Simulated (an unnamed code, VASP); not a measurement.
**Two plane-wave programs on Cr**

```
CELL_PARAMETERS angstrom
3.34007 0.00000 0.00000
-1.67003 2.89258 0.00000
0.00000 0.00000 5.51111
ATOMIC_POSITIONS crystal
Cr 0.33333 0.66667 0.43750
Cr 0.66667 0.33333 0.93750
Cr 0.66667 0.33333 0.56250
Cr 0.33333 0.66667 0.06250
```

Alike in both runs: task relaxation of cell and atoms; functional PBE; k mesh 6 × 6 × 4; occupations gaussian, width 0.1 eV; no spin polarisation.

|  | VASP | unnamed code |
| --- | --- | --- |
| version | VASP 6.6.1 | unnamed code |
| potentials or method | VASP PAW PBE potentials, release 64 (Cr_pv), cutoff 600 eV | scalar-relativistic, plane waves, PAW |
| valence electrons in the cell | 48 | 56 |

```csv
,VASP,unnamed code,unnamed code less VASP
"gap on the k mesh at the Fermi level, each at its own relaxed structure (eV)",none,none,-
relaxed volume (Å³/atom),12.09,12.13,+0.038
relaxed length of the cell vector where the two differ most in proportion (Å),8.211,8.243,+0.0319
```

A gap of «none» marks a metal or a gap that the smearing closes. VASP's potentials hold 48 valence electrons a cell and the unnamed code's 56, so a difference there can come from the potentials and not from the codes.

The k mesh is coarse, so the values compare programs but aren't converged. Noted on VASP's run: too few bands were computed for a metal, which may touch its energy and stress.

A closer look at the VASP input:

The output of the VASP run above holds a warning:

```
Your highest band is occupied at some k-points! Unless you are
performing a calculation for an insulator or semiconductor, without
unoccupied bands, you have included TOO FEW BANDS!! Please increase
the parameter NBANDS in file INCAR to ensure that the highest band
is unoccupied at all k-points. It is always recommended to include
a few unoccupied bands to accelerate the convergence of
molecular-dynamics runs (even for insulators or semiconductors),
since the presence of unoccupied bands improves wavefunction
prediction and helps to suppress 'band-crossings'.
```

With 28 bands the highest one wasn't always empty. A run without an empty band can't tell whether further states should be occupied, and if they should, its results are off.

The run was repeated with this line in the INCAR, all else as before:

```
NBANDS = 40
```

The warning no longer appears.

|  | first run | second run |
| --- | --- | --- |
| relaxed volume per atom (Å³) | 12.09 | 12.10 |
| relaxed length of the third cell vector (Å) | 8.211 | 8.193 |

Here the values hardly move, which could only be known by checking.

Both runs used VASP 6.6.1, the later one in a build with local bug fixes.
